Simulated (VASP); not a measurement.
**HfO2: melt and quench**

Wanted: a disordered model of HfO2 and its electronic states. The start is a cell from a database of measured crystal structures.

Calculated with VASP 6.6.1; PBEsol; plane waves and PAW (Hf, O).

**1. The structure**

It takes space group Fm-3m (No. 225, cubic). The conventional cell has a = 5.115 Å, b = 5.115 Å, c = 5.115 Å, α = 90.00°, β = 90.00°, γ = 90.00°. Nearest to Hf lie 8 O at 2.21 Å. O has 4 Hf at 2.21 Å nearest. Farther neighbours and most contacts between anions are not listed.

As a file:

```xyz
3
Lattice="0.0000 2.5575 2.5575 2.5575 0.0000 2.5575 2.5575 2.5575 0.0000" Properties=species:S:1:pos:R:3 pbc="T T T"
Hf    0.0000    0.0000    0.0000
O     3.8363    3.8363    3.8363
O     1.2788    1.2788    1.2788
```

**2. Relax the host**

The later steps need the crystal at this functional's own lattice; a raised cutoff keeps the stress reliable while the cell changes.

File INCAR:

```
SYSTEM = HfO2
PREC = Accurate
ENCUT = 520
EDIFF = 1E-06
NELM = 120
ISMEAR = 0
SIGMA = 0.1
LREAL = .FALSE.
ALGO = Normal
GGA = PS
NBANDS = 14
LORBIT = 11
LWAVE = .FALSE.
LCHARG = .FALSE.
KPAR = 4
IBRION = 2
NSW = 40
ISIF = 3
EDIFFG = -0.02
POTIM = 0.4
```

File POSCAR:

```
HfO2
1.0
    0.0000000000      2.5575000000      2.5575000000
    2.5575000000      0.0000000000      2.5575000000
    2.5575000000      2.5575000000      0.0000000000
Hf O
1 2
Direct
    0.0000000000      0.0000000000      0.0000000000
    0.7500000000      0.7500000000      0.7500000000
    0.2500000000      0.2500000000      0.2500000000
```

File KPOINTS:

```
Automatic mesh
0
Gamma
6 6 6
0 0 0
```

The projector-augmented-wave data sets are Hf and O (PBE family, release 64).

The run is started by

```console
> mpirun -np 4 vasp_std
```

The program printed:

```text
[banner, memory and clock lines left out]
running    4 mpi-ranks, on    1 nodes
 distrk:  each k-point on    1 cores,    4 groups
 distr:  one band on    1 cores,    1 groups

 POSCAR found type information on POSCAR HfO
 POSCAR found :  2 types and       3 ions
|                                                                             |
|               ----> ADVICE to this user running VASP <----                  |
|                                                                             |
|     You enforced a specific xc type in the INCAR file but a different       |
|     [... a line on the potential file left out ...]
|     I HOPE YOU KNOW WHAT YOU ARE DOING!                                     |
|                                                                             |

 LDA part: xc-table for (Slater+PW92), standard interpolation
 POSCAR, INCAR and KPOINTS ok, starting setup
 FFT: planning ... GRIDC
 FFT: planning ... GRID_SOFT
 FFT: planning ... GRID
 WAVECAR not read
 entering main loop
       N       E                     dE             d eps       ncg     rms          rms(c)
DAV:   1     0.630637496572E+02    0.63064E+02   -0.79675E+03   448   0.104E+03
DAV:   2    -0.331277697410E+02   -0.96192E+02   -0.90509E+02   682   0.223E+02
DAV:   3    -0.370155514812E+02   -0.38878E+01   -0.38722E+01   562   0.448E+01
DAV:   4    -0.370405041014E+02   -0.24953E-01   -0.24948E-01   532   0.412E+00
DAV:   5    -0.370408298250E+02   -0.32572E-03   -0.32570E-03   562   0.388E-01    0.220E+01
DAV:   6    -0.319396536665E+02    0.51012E+01   -0.14922E+01   508   0.308E+01    0.105E+01
DAV:   7    -0.317346208355E+02    0.20503E+00   -0.39876E-01   478   0.519E+00    0.573E+00
DAV:   8    -0.316290155263E+02    0.10561E+00   -0.16255E-01   466   0.388E+00    0.617E-01
DAV:   9    -0.316282989497E+02    0.71658E-03   -0.59404E-03   586   0.666E-01    0.211E-01
DAV:  10    -0.316282497783E+02    0.49171E-04   -0.86614E-04   508   0.258E-01    0.693E-02
DAV:  11    -0.316282276459E+02    0.22132E-04   -0.83516E-05   526   0.814E-02    0.149E-02
DAV:  12    -0.316282279497E+02   -0.30387E-06   -0.57160E-06   526   0.179E-02
   1 F= -.31628228E+02 E0= -.31628228E+02  d E =-.316282E+02
 curvature:   0.00 expect dE= 0.000E+00 dE for cont linesearch  0.000E+00
 trial: gam= 0.00000 g(F)=  0.434E-48 g(S)=  0.367E+00 ort = 0.000E+00 (trialstep = 0.100E+01)
 search vector abs. value=  0.367E+00
 bond charge predicted
       N       E                     dE             d eps       ncg     rms          rms(c)
DAV:   1    -0.330736563955E+02   -0.14454E+01   -0.26149E+01   484   0.507E+01    0.115E+01
DAV:   2    -0.316619148843E+02    0.14117E+01   -0.49599E+00   478   0.195E+01    0.497E+00
DAV:   3    -0.316155621369E+02    0.46353E-01   -0.15600E-01   490   0.389E+00    0.297E+00
DAV:   4    -0.315994510741E+02    0.16111E-01   -0.16442E-02   472   0.123E+00    0.324E-01
DAV:   5    -0.315986144931E+02    0.83658E-03   -0.17189E-03   550   0.359E-01    0.699E-02
DAV:   6    -0.315986353926E+02   -0.20899E-04   -0.33372E-04   532   0.138E-01    0.304E-02
DAV:   7    -0.315986306116E+02    0.47810E-05   -0.30570E-05   532   0.460E-02    0.121E-02
DAV:   8    -0.315986312774E+02   -0.66587E-06   -0.47640E-07   346   0.616E-03
   2 F= -.31598631E+02 E0= -.31598631E+02  d E =0.295967E-01
 trial-energy change:    0.029597  1 .order    0.048489   -0.366511    0.463489
 step:   0.4756(harm=  0.4416)  dis= 0.00000  next Energy=   -31.717425 (dE=-0.892E-01)
 bond charge predicted
       N       E                     dE             d eps       ncg     rms          rms(c)
DAV:   1    -0.321295597761E+02   -0.53093E+00   -0.69863E+00   484   0.252E+01    0.628E+00
DAV:   2    -0.317367710701E+02    0.39279E+00   -0.15066E+00   472   0.105E+01    0.275E+00
DAV:   3    -0.317233074967E+02    0.13464E-01   -0.37109E-02   502   0.191E+00    0.158E+00
DAV:   4    -0.317194269436E+02    0.38806E-02   -0.32717E-03   502   0.497E-01    0.753E-02
DAV:   5    -0.317193461200E+02    0.80824E-04   -0.24352E-04   550   0.128E-01    0.228E-02
DAV:   6    -0.317193462727E+02   -0.15265E-06   -0.20437E-05   550   0.376E-02    0.111E-02
DAV:   7    -0.317193456856E+02    0.58702E-06   -0.12518E-06   374   0.922E-03
   3 F= -.31719346E+02 E0= -.31719346E+02  d E =-.911177E-01
 curvature:  -0.22 expect dE=-0.143E-04 dE for cont linesearch -0.143E-04
 trial: gam=-0.01313 g(F)=  0.612E-48 g(S)=  0.649E-04 ort = 0.488E-02 (trialstep = 0.895E+00)
 search vector abs. value=  0.116E-07
 reached required accuracy - stopping structural energy minimisation
```

The job ended after 9.2 s (4 MPI ranks of AMD EPYC 7R43, shared host; peak memory 0.54 GiB).

The logs omit lines about the potential files and the build; timing stands in the text.

From OUTCAR (step 2):

```text
ion  position               nearest neighbor table
   1  0.000  0.000  0.000-   2 2.21   2 2.21   2 2.21   2 2.21   3 2.21   3 2.21   3 2.21   3 2.21

  LATTYP: Found a face centered cubic cell.
 ALAT       =     5.1150000000

 Subroutine GETGRP returns: Found 48 space group operations
 (whereof 48 operations were pure point group operations)

The static configuration has the point symmetry O_h .

 Found     16 irreducible k-points:

   k-points           NKPTS =     16   k-points in BZ     NKDIM =     16   number of bands    NBANDS=     14

   dimension x,y,z NGX =    28 NGY =   28 NGZ =   28
   dimension x,y,z NGXF=    56 NGYF=   56 NGZF=   56

   ENCUT  =  520.0 eV  38.22 Ry    6.18 a.u.   6.72  6.72  6.72*2*pi/ulx,y,z

   NELECT =      16.0000    total number of electrons

 k-points in reciprocal lattice and weights: Automatic mesh
   0.00000000  0.00000000  0.00000000       0.005
   0.16666667  0.00000000  0.00000000       0.037
   0.33333333  0.00000000  0.00000000       0.037
   0.50000000  0.00000000  0.00000000       0.019
   0.16666667  0.16666667  0.00000000       0.028
   0.33333333  0.16666667  0.00000000       0.111
   0.50000000  0.16666667  0.00000000       0.111
  -0.33333333  0.16666667  0.00000000       0.111
  -0.16666667  0.16666667  0.00000000       0.056
[...]
-0.33333333  0.33333333  0.16666667       0.111
  -0.33333333  0.50000000  0.16666667       0.056

 average (electrostatic) potential at core
       1 -35.4072       2 -69.0972       3 -69.0972

 E-fermi :   5.1040

 k-point     1 :       0.0000    0.0000    0.0000
  band No.  band energies     occupation
    ...
      4      -0.9425      2.00000
      5      -0.9425      2.00000
      6       4.0175      2.00000
      7       4.0175      2.00000
      8       4.0175      2.00000
      9       8.4301      0.00000
     10       8.4301      0.00000
     11      10.5414      0.00000
     12      15.3910      0.00000
     13      15.3910      0.00000
    ...

 k-point     2 :       0.1667    0.0000    0.0000
  band No.  band energies     occupation
    ...
      4      -0.6741      2.00000
      5      -0.1936      2.00000
      6       3.2549      2.00000
      7       3.5243      2.00000
      8       3.5243      2.00000
      9       8.9286      0.00000
     10       8.9286      0.00000
     11      11.4782      0.00000
     12      14.2598      0.00000
     13      14.9225      0.00000
    ...

 k-point     3 :       0.3333    0.0000    0.0000
  band No.  band energies     occupation
    ...
      4      -0.1296      2.00000
      5       1.1943      2.00000
      6       2.0566      2.00000
      7       2.8999      2.00000
      8       2.8999      2.00000
      9       9.3150      0.00000
     10       9.3150      0.00000
     11      11.5632      0.00000
     12      14.3600      0.00000
     13      14.3749      0.00000
    ...

  Total       -0.0410214     -0.0410214     -0.0410214      0.0000000      0.0000000     -0.0000000
  in kB       -2.0799184     -2.0799184     -2.0799184      0.0000000      0.0000000     -0.0000000
  external PRESSURE =      -2.0799184 kB  Pullay stress =       0.0000000 kB

  energy-cutoff  :      520.00
  volume of cell :       31.60
      direct lattice vectors                 reciprocal lattice vectors
     0.000000000  2.509274356  2.509274356    -0.199260794  0.199260794  0.199260794
     2.509274356  0.000000000  2.509274356     0.199260794 -0.199260794  0.199260794
     2.509274356  2.509274356  0.000000000     0.199260794  0.199260794 -0.199260794

 POSITION                                       TOTAL-FORCE (eV/Angst)
 -----------------------------------------------------------------------------------
      0.00000      0.00000      0.00000        -0.000000      0.000000      0.000000
      3.76391      3.76391      3.76391         0.000000      0.000000      0.000000
      1.25464      1.25464      1.25464        -0.000000     -0.000000     -0.000000
 -----------------------------------------------------------------------------------
    total drift:                                0.000000      0.000000      0.000000

  FREE ENERGIE OF THE ION-ELECTRON SYSTEM (eV)
  ---------------------------------------------------
  free  energy   TOTEN  =       -31.7193456856 eV

  energy  without entropy=      -31.7193456856  energy(sigma->0) =      -31.71934569

 reached required accuracy - stopping structural energy minimisation

 total charge
# of ion       s       p       d       tot
------------------------------------------
    1        0.473   0.787   2.064   3.325
    2        1.556   3.543   0.000   5.099
    3        1.556   3.543   0.000   5.099
--------------------------------------------------
tot          3.586   7.873   2.064  13.523

[... 3 further parts left out ...]
```

CONTCAR:

```
HfO2
   1.00000000000000
     0.0000000000000000    2.5092743555309744    2.5092743555309744
     2.5092743555309744    0.0000000000000000    2.5092743555309744
     2.5092743555309744    2.5092743555309744    0.0000000000000000
  Hf              O
     1     2
Direct
     0.0000000000000000    0.0000000000000000    0.0000000000000000
     0.7500000000000000    0.7500000000000000    0.7500000000000000
     0.2500000000000000    0.2500000000000000    0.2500000000000000
```

The gap is read on the k-mesh alone, so it is an upper bound where the band edges lie off the mesh. The PAW data sets were made with PBE, which is usual practice but a small mismatch for other functionals. The data set Hf keeps the semicore shell frozen, which is cheaper and a little less accurate. The run keeps the 48 symmetry operations of its start, so it cannot find a distortion of lower symmetry.

Step by step:

| step | energy less that of the first step (eV) | largest force (eV/Å) | pressure (GPa) | volume (Å³) |
| --- | --- | --- | --- | --- |
| 1 | 0.0000 | 0.0000 | -14.76 | 33.46 |
| 2 | 0.0296 | 0.0000 | 21.07 | 29.63 |
| 3 | -0.0911 | 0.0000 | -0.21 | 31.60 |

| conventional cell, symmetrised | before | after | change |
| --- | --- | --- | --- |
| a (Å) | 5.115 | 5.019 | -1.9 % |
| b (Å) | 5.115 | 5.019 | -1.9 % |
| c (Å) | 5.115 | 5.019 | -1.9 % |
| volume (Å³/atom) | 11.15 | 10.53 | -5.6 % |

The relaxed structure:

```cif
data_structure
_symmetry_space_group_name_H-M 'P 1'
_symmetry_Int_Tables_number 1
_cell_length_a 3.5486
_cell_length_b 3.5486
_cell_length_c 3.5486
_cell_angle_alpha 60.000
_cell_angle_beta 60.000
_cell_angle_gamma 60.000
_cell_volume 31.60
loop_
_atom_site_label
_atom_site_type_symbol
_atom_site_fract_x
_atom_site_fract_y
_atom_site_fract_z
_atom_site_occupancy
Hf1 Hf 0.00000 0.00000 0.00000 1
O2 O 0.75000 0.75000 0.75000 1
O3 O 0.25000 0.25000 0.25000 1
```

A gap read on the k-mesh alone can miss the band edges.

Numbers from this step:

| Property | Result |
| --- | --- |
| electronic cycles | 27 |
| electrons | 16 |
| free energy (TOTEN) | -31.72 eV |
| Fermi energy | 5.104 eV |
| metallic | no |
| gap on the k-mesh | 3.704 eV |
| least direct gap on the k-mesh | 3.704 eV |

The run ended after 3 ionic steps, 0.091 eV below its first step, once forces and stress met EDIFFG = -0.02.

**3. Relax the host again, on a new basis**

The volume changed by more than 5 %, so the plane waves of the start no longer fit; a second relaxation removes that error.

Changes to INCAR since step 2:

```diff
@@ -16,3 +16,3 @@
 IBRION = 2
-NSW = 40
+NSW = 30
 ISIF = 3
```

File POSCAR:

```
HfO2
1.0
    0.0000000000      2.5092743555      2.5092743555
    2.5092743555      0.0000000000      2.5092743555
    2.5092743555      2.5092743555      0.0000000000
Hf O
1 2
Direct
    0.0000000000      0.0000000000      0.0000000000
    0.7500000000      0.7500000000      0.7500000000
    0.2500000000      0.2500000000      0.2500000000
```

File KPOINTS:

```
Automatic mesh
0
Gamma
7 7 7
0 0 0
```

The run is started by

```console
> mpirun -np 4 vasp_std
```

The program printed:

```text
[banner, memory and clock lines left out]
running    4 mpi-ranks, on    1 nodes
 distrk:  each k-point on    1 cores,    4 groups
 distr:  one band on    1 cores,    1 groups

 POSCAR found type information on POSCAR HfO
 POSCAR found :  2 types and       3 ions
 [... a notice as in an earlier step ...]

 LDA part: xc-table for (Slater+PW92), standard interpolation
 POSCAR, INCAR and KPOINTS ok, starting setup
 FFT: planning ... GRIDC
 FFT: planning ... GRID_SOFT
 FFT: planning ... GRID
 WAVECAR not read
 entering main loop
       N       E                     dE             d eps       ncg     rms          rms(c)
DAV:   1     0.646008568780E+02    0.64601E+02   -0.80524E+03   560   0.106E+03
DAV:   2    -0.332272583406E+02   -0.97828E+02   -0.91465E+02   820   0.226E+02
DAV:   3    -0.370064367171E+02   -0.37792E+01   -0.37646E+01   698   0.474E+01
DAV:   4    -0.370261048818E+02   -0.19668E-01   -0.19666E-01   656   0.384E+00
DAV:   5    -0.370262978488E+02   -0.19297E-03   -0.19296E-03   668   0.338E-01    0.248E+01
DAV:   6    -0.319965580418E+02    0.50297E+01   -0.14333E+01   626   0.308E+01    0.119E+01
DAV:   7    -0.318120001436E+02    0.18456E+00   -0.29833E-01   596   0.477E+00    0.650E+00
DAV:   8    -0.317172704800E+02    0.94730E-01   -0.12457E-01   584   0.351E+00    0.557E-01
DAV:   9    -0.317166382711E+02    0.63221E-03   -0.51744E-03   758   0.620E-01    0.183E-01
DAV:  10    -0.317165848962E+02    0.53375E-04   -0.77440E-04   596   0.245E-01    0.597E-02
DAV:  11    -0.317165666570E+02    0.18239E-04   -0.71972E-05   632   0.756E-02    0.131E-02
DAV:  12    -0.317165667946E+02   -0.13767E-06   -0.49204E-06   668   0.162E-02
   1 F= -.31716567E+02 E0= -.31716567E+02  d E =-.317166E+02
 curvature:   0.00 expect dE= 0.000E+00 dE for cont linesearch  0.000E+00
 trial: gam= 0.00000 g(F)=  0.119E-48 g(S)=  0.833E-04 ort = 0.000E+00 (trialstep = 0.100E+01)
 search vector abs. value=  0.833E-04
 reached required accuracy - stopping structural energy minimisation
```

Run time: 4.6 s. Hardware: 4 MPI ranks; peak memory 0.49 GiB.

From OUTCAR (step 3):

```text
  LATTYP: Found a face centered cubic cell.
 ALAT       =     5.0185487110

The static configuration has the point symmetry O_h .

 Found     20 irreducible k-points:

   k-points           NKPTS =     20   k-points in BZ     NKDIM =     20   number of bands    NBANDS=     14

   ENCUT  =  520.0 eV  38.22 Ry    6.18 a.u.   6.60  6.60  6.60*2*pi/ulx,y,z

   NELECT =      16.0000    total number of electrons

 E-fermi :   4.9861

 k-point     1 :       0.0000    0.0000    0.0000
  band No.  band energies     occupation
    ...
      4      -0.9421      2.00000
      5      -0.9421      2.00000
      6       4.0182      2.00000
      7       4.0182      2.00000
      8       4.0182      2.00000
      9       8.4298      0.00000
     10       8.4298      0.00000
     11      10.5414      0.00000
     12      15.3911      0.00000
     13      15.3911      0.00000
    ...

 k-point     2 :       0.1429    0.0000    0.0000
  band No.  band energies     occupation
    ...
      4      -0.7405      2.00000
      5      -0.3751      2.00000
      6       3.4279      2.00000
      7       3.6326      2.00000
      8       3.6326      2.00000
      9       8.8261      0.00000
     10       8.8261      0.00000
     11      11.2975      0.00000
     12      14.4568      0.00000
     13      15.0247      0.00000
    ...

  Total       -0.0464654     -0.0464654     -0.0464654     -0.0000000     -0.0000000      0.0000000
  in kB       -2.3559483     -2.3559483     -2.3559483     -0.0000000     -0.0000000      0.0000000
  external PRESSURE =      -2.3559483 kB  Pullay stress =       0.0000000 kB

 POSITION                                       TOTAL-FORCE (eV/Angst)
 -----------------------------------------------------------------------------------
      0.00000      0.00000      0.00000         0.000000     -0.000000     -0.000000
      3.76391      3.76391      3.76391         0.000000      0.000000     -0.000000
      1.25464      1.25464      1.25464        -0.000000     -0.000000      0.000000
 -----------------------------------------------------------------------------------
    total drift:                                0.000000      0.000000      0.000000

  FREE ENERGIE OF THE ION-ELECTRON SYSTEM (eV)
  ---------------------------------------------------
  free  energy   TOTEN  =       -31.7165667946 eV

  energy  without entropy=      -31.7165667946  energy(sigma->0) =      -31.71656679

 total charge
# of ion       s       p       d       tot
------------------------------------------
    1        0.473   0.787   2.065   3.325
    2        1.558   3.542   0.000   5.100
    3        1.558   3.542   0.000   5.100
--------------------------------------------------
tot          3.589   7.872   2.065  13.525

[... 4 parts as in an earlier step ...]

[... 7 further parts left out ...]
```

CONTCAR:

```
HfO2
   1.00000000000000
     0.0000000000000000    2.5092743555000001    2.5092743555000001
     2.5092743555000001    0.0000000000000000    2.5092743555000001
     2.5092743555000001    2.5092743555000001    0.0000000000000000
  Hf              O
     1     2
Direct
     0.0000000000000000    0.0000000000000000    0.0000000000000000
     0.7500000000000000    0.7500000000000000    0.7500000000000000
     0.2500000000000000    0.2500000000000000    0.2500000000000000
```

Little changed from the start: no atom moved by 0.005 Å and no cell edge by 0.1 %.

Numbers from this step:

```yaml
electronic_cycles: 12
fermi_energy: 4.986 eV
gap_on_the_k_mesh: 3.869 eV
least_direct_gap_on_the_k_mesh: 4.082 eV
```

The start already met the threshold, so nothing moved.

[end of part 1 of 8]

[Lines on the potential files, build, host, timing and source positions are cut from VASP's logs without a mark.]

[Logs are printed without paths, hosts, clocks, repeated set-up lines and the standing remarks that a program may print on its own settings, such as how far it seeks lower states.]

[Hosts, paths, dates, database ids (printed as entryN), source tags and the programs' standing remarks are cut or masked in the printed files.]

[Runs that stopped without an error message from VASP are left out.]
